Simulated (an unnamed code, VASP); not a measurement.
# Cross-check of HfO2 between VASP and the unnamed code, part 2 of 2

Wanted: the spread between two codes on one cell, functional and k mesh. Of the first pair: The structure shown is the end of the unnamed-code relaxation below.

VASP 6.6.1 and the unnamed code.

So far: Starting point; the unnamed code: relaxation, PBE; VASP: single point, PBE, relaxed cell, pair 1; Differences.

### Step 5. The unnamed code: relaxation, PBE

Level of this step: the unnamed code beside VASP: Kohn-Sham DFT, plane waves, PBE (unnamed code).

The two programs are compared at the cell with which this relaxation starts, whose forces are those of its first step.

The structure compared here is the start of the unnamed-code relaxation; VASP solves that cell, so the two are compared at the walk's first step.

The input, input.yaml:

```yaml
crystal:
  lattice:
    - [3.24, 0.0, 0.0]
    - [-1.62, 2.80592, 0.0]
    - [0.0, 0.0, 20.0]
  atoms:
    - { symbol: Hf, position: [0.333333, 0.666667, 0.5] }
    - { symbol: O, position: [0.666667, 0.333333, 0.56125] }
    - { symbol: O, position: [0.666667, 0.333333, 0.43875] }
  periodic: [true, true, false]
kpoints:
  mp_grid: { grid: [9, 9, 1] }
hamiltonian:
  xc: pbe
  pseudopotentials: { kind: paw, paw: { folder: soft_1 } }
scf:
  occupations: { method: gaussian, width: 0.1 }
output:
  forces: true
  stress: true
  eigenvalues: true
relax:
  adjacent_minimum: "off"
  f_tol: 0.05
  max_steps: 80
  cell: { stress_2d_tol: 0.02 }
```

On the command line:

```sh
dft run input.yaml --threads 4 --pin off --max-ram 16384MiB --backend cpu --events-out ev --progress --plain --runs-dir out
```

Numbers of over 12 decimals in the logs are rounded to 6 here.

The program printed:

```text
[...]
--- Band table (eV; the first three rows and the last of 12) ---
[...]
--- Relaxed structure (6 steps of the walk, 6 accepted, 2 SCFs on fresh bases) ---
[...]
cell:  # Å, volume = 241.6784 Å³
    - [3.118262, 0, 0]
    - [-1.559131, 2.700494, 0]
    - [0, 0, 28.700000]
  atoms:
    - { symbol: Hf, position: [0.333333, 0.666667, 0.348432] }
    - { symbol: O, position: [0.666667, 0.333333, 0.389033] }
    - { symbol: O, position: [0.666667, 0.333333, 0.307831] }
[key lines of the parts left out:]
SCF converged after 7 iterations
Free energy (F): -16860.207718 eV
Fermi energy:    -7.115079 eV
P = ½ c Tr σ = -0.0065 N/m
```

Elapsed: 17 s, on 4 threads of Arm Neoverse V2, shared host; peak memory 0.54 GiB.

### Step 6. VASP: single point, PBE, start cell, pair 2

The same cell, functional, mesh and smearing now go to VASP, with its own data sets.

The input, INCAR:

```
SYSTEM = HfO2
PREC = Accurate
ENCUT = 520
EDIFF = 1E-06
NELM = 120
ISMEAR = 0
SIGMA = 0.1
LREAL = .FALSE.
ALGO = Normal
GGA = PE
NBANDS = 17
LASPH = .TRUE.
LORBIT = 11
LWAVE = .FALSE.
LCHARG = .FALSE.
ISIF = 2
LDIPOL = .TRUE.
IDIPOL = 3
DIPOL = 0.5 0.5 0.348
LVHAR = .TRUE.
GGA_COMPAT = .FALSE.
EFERMI = MIDGAP
NELMDL = -8
KPAR = 2
```

The input, POSCAR:

```
HfO2
1.0
    3.2399990000      0.0000000000      0.0000000000
   -1.6199990000      2.8059210000      0.0000000000
    0.0000000000      0.0000000000     28.7000000000
Hf O
1 2
Direct
    0.3333332305      0.6666666667      0.3484320557
    0.6666664609      0.3333333333      0.3911149826
    0.6666664609      0.3333333333      0.3057491289
```

The input, KPOINTS:

```
Automatic mesh
0
Gamma
9 9 1
0 0 0
```

The projector-augmented-wave data sets are Hf_pv and O (PBE family, release 64).

On the command line:

```sh
mpirun -np 2 vasp_std
```

The program printed:

```text
[... set-up lines as in an earlier step ...]
 entering main loop
       N       E                     dE             d eps       ncg     rms          rms(c)
DAV:   1     0.137938577587E+03    0.13794E+03   -0.10156E+04   504   0.958E+02
DAV:   2    -0.128746384232E+02   -0.15081E+03   -0.14237E+03   564   0.207E+02
DAV:   3    -0.331966765969E+02   -0.20322E+02   -0.20255E+02   487   0.795E+01
DAV:   4    -0.336977795372E+02   -0.50110E+00   -0.49919E+00   630   0.123E+01
[...]
DAV:  23    -0.277721011781E+02   -0.36818E-05   -0.11343E-07   359   0.908E-04    0.116E-03
DAV:  24    -0.277721029403E+02   -0.17622E-05   -0.37128E-08   297   0.547E-04    0.252E-04
DAV:  25    -0.277721038865E+02   -0.94625E-06   -0.24906E-08   321   0.431E-04
   1 F= -.27772104E+02 E0= -.27772104E+02  d E =-.730361E-42
```

OUTCAR, selected parts (step 6):

```text
  Total       -5.5796869     -5.5796852     -4.6223583     -0.0000010      0.0000000      0.0000000
  in kB      -34.2624332    -34.2624224    -28.3838940     -0.0000061      0.0000000      0.0000000
  external PRESSURE =     -32.3029166 kB  Pullay stress =       0.0000000 kB

 POSITION                                       TOTAL-FORCE (eV/Angst)
 -----------------------------------------------------------------------------------
      0.00000      1.87061     10.00000        -0.000000      0.000000     -0.000000
      1.62000      0.93531     11.22500         0.000000      0.000000     -1.867190
      1.62000      0.93531      8.77500         0.000000      0.000000      1.867190
 -----------------------------------------------------------------------------------
    total drift:                                0.001710      0.000021      0.000043

  FREE ENERGIE OF THE ION-ELECTRON SYSTEM (eV)
  ---------------------------------------------------
  free  energy   TOTEN  =       -27.7721038865 eV

  energy  without entropy=      -27.7721038865  energy(sigma->0) =      -27.77210389

[... 3 further parts left out ...]
[key lines of the parts left out:]
E-fermi :  -5.6803
```

The run ends at a pressure of -3.23 GPa, with forces up to 1.9 eV/Å.

### Step 7. Differences

What differs besides the data sets and the points named for the pairs above, as far as they apply: the data sets hold 38 valence electrons in the unnamed code (on its PAW soft_1 files) and 22 in VASP; the unnamed code takes its cutoff from its data sets, VASP runs at 520 eV. Total energies have different zeros and are not compared.

Forces (eV/Å; atoms numbered as in POSCAR):

```
atom       unnamed x, y, z          VASP x, y, z
 Hf1   0.000, 0.000, 0.000   0.000, 0.000, 0.000
  O2  0.000, 0.000, -1.744  0.000, 0.000, -1.867
  O3   0.000, 0.000, 1.744   0.000, 0.000, 1.867
```

The forces differ by 58 meV/Å r.m.s., which is 6.6 % of the r.m.s. force of 0.880 eV/Å (both taken over all components). Where the cell holds vacuum, a pressure given here is an average over it and none of the material.

### Step 8. The unnamed code: relaxation, PBE

This run makes the geometry at which the two programs are then compared.

The structure compared here is the end of the unnamed-code relaxation.

This is the run of step 5 again, met here at its other cell.

### Step 9. VASP: single point, PBE, relaxed cell, pair 3

The same cell, functional, mesh and smearing now go to VASP, with its own data sets.

INCAR is that of step 6.

The input, POSCAR:

```
HfO2
1.0
    3.1182621236      0.0000000000      0.0000000000
   -1.5591310618      2.7004942147      0.0000000000
    0.0000000000      0.0000000000     28.7000000000
Hf O
1 2
Direct
    0.3333333333      0.6666666667      0.3484320557
    0.6666666667      0.3333333333      0.3890334169
    0.6666666667      0.3333333333      0.3078306946
```

KPOINTS is that of step 6.

On the command line:

```sh
mpirun -np 2 vasp_std
```

The program printed:

```text
[... set-up lines as in an earlier step ...]
 entering main loop
       N       E                     dE             d eps       ncg     rms          rms(c)
DAV:   1     0.144119507941E+03    0.14412E+03   -0.10201E+04   504   0.953E+02
DAV:   2    -0.134866424857E+02   -0.15761E+03   -0.15000E+03   588   0.215E+02
DAV:   3    -0.333697808162E+02   -0.19883E+02   -0.19824E+02   498   0.804E+01
DAV:   4    -0.337101140615E+02   -0.34033E+00   -0.33928E+00   623   0.117E+01
[...]
DAV:  24    -0.281405071397E+02   -0.15003E-05   -0.26188E-08   382   0.497E-04    0.201E-04
DAV:  25    -0.281405082190E+02   -0.10793E-05   -0.21408E-08   410   0.412E-04    0.201E-04
DAV:  26    -0.281405084103E+02   -0.19129E-06   -0.26150E-09   310   0.179E-04
   1 F= -.28140508E+02 E0= -.28140508E+02  d E =-.675751E-48
```

From OUTCAR (step 9):

```text
  Total       -0.5199317     -0.5199317     -0.4105728      0.0000000      0.0000000      0.0000000
  in kB       -3.4468242     -3.4468242     -2.7218426      0.0000000      0.0000000      0.0000000
  external PRESSURE =      -3.2051637 kB  Pullay stress =       0.0000000 kB

 POSITION                                       TOTAL-FORCE (eV/Angst)
 -----------------------------------------------------------------------------------
     -0.00000      1.80033     10.00000        -0.000000      0.000000     -0.000000
      1.55913      0.90016     11.16526        -0.000000      0.000000     -0.154493
      1.55913      0.90016      8.83474         0.000000      0.000000      0.154493
 -----------------------------------------------------------------------------------
    total drift:                               -0.000000      0.000000      0.000028

  FREE ENERGIE OF THE ION-ELECTRON SYSTEM (eV)
  ---------------------------------------------------
  free  energy   TOTEN  =       -28.1405084103 eV

  energy  without entropy=      -28.1405084103  energy(sigma->0) =      -28.14050841

[... 2 parts as in an earlier step ...]

[... 1 further part left out ...]
[key lines of the parts left out:]
E-fermi :  -5.4929
```

The run ends at a pressure of -0.32 GPa, with forces up to 0.15 eV/Å.

### Step 10. Comparison

What differs besides the data sets and the points named for the pairs above, as far as they apply: the data sets hold 38 valence electrons in the unnamed code (on its PAW soft_1 files) and 22 in VASP. Total energies have different zeros and are not compared.

Compared:

| quantity | unnamed code | VASP | difference |
| --- | --- | --- | --- |
| gap on the k mesh (eV) | 2.105 | 2.069 | +0.037 |

Forces (eV/Å; atoms numbered as in POSCAR):

```
atom      unnamed x, y, z          VASP x, y, z
 Hf1  0.000, 0.000, 0.000   0.000, 0.000, 0.000
  O2  0.000, 0.000, 0.000  0.000, 0.000, -0.154
  O3  0.000, 0.000, 0.000   0.000, 0.000, 0.154
```

The forces differ by 73 meV/Å r.m.s., where the r.m.s. force is 0.000 eV/Å in the unnamed code and 0.073 eV/Å in VASP: the atoms lie near their places of rest in the unnamed code, so a percentage would say little (all taken over all components). A gap on the mesh is an upper bound, since the band edges may lie between its points; neither run holds spin-orbit coupling, which can move the band edges of a compound of Hf. Where the cell holds vacuum, a pressure given here is an average over it and none of the material.

### Step 11. What came out

```
r.m.s. force difference (single point, PBE, relaxed cell, pair 1) : 73 meV/Å
r.m.s. force difference (single point, PBE, start cell, pair 2)   : 6.6 % of the r.m.s. force
r.m.s. force difference (single point, PBE, relaxed cell, pair 3) : 73 meV/Å
```

The r.m.s. force difference is 73 meV/Å (single point, PBE, relaxed cell, pair 1), beyond the 12 meV/Å picked in this series as the mark of a large difference. The data sets hold unlike numbers of valence electrons (38 in the unnamed code and 22 in VASP), so part of the differences may come from the potentials. What causes the difference of the single point, PBE, relaxed cell, pair 1 pair stays open here. What causes the difference of the single point, PBE, start cell, pair 2 pair stays open here. What causes the difference of the single point, PBE, relaxed cell, pair 3 pair stays open here. Pairs 1 and 3 hold one cell, so they aren't independent. 2 further pairs of this series are not shown here. Such differences can come from data sets, numerical settings and the points named under the comparisons, not from the functional's error against experiment.

[Lines on the potential files, build, host, timing and source positions are cut from VASP's logs without a mark.]

[Logs are printed without paths, hosts, clocks, repeated set-up lines and the standing remarks that a program may print on its own settings, such as how far it seeks lower states.]

[Hosts, paths, dates, database ids (printed as entryN), source tags and the programs' standing remarks are cut or masked in the printed files.]

[VASP runs that did not converge can be left out without a line of their own.]
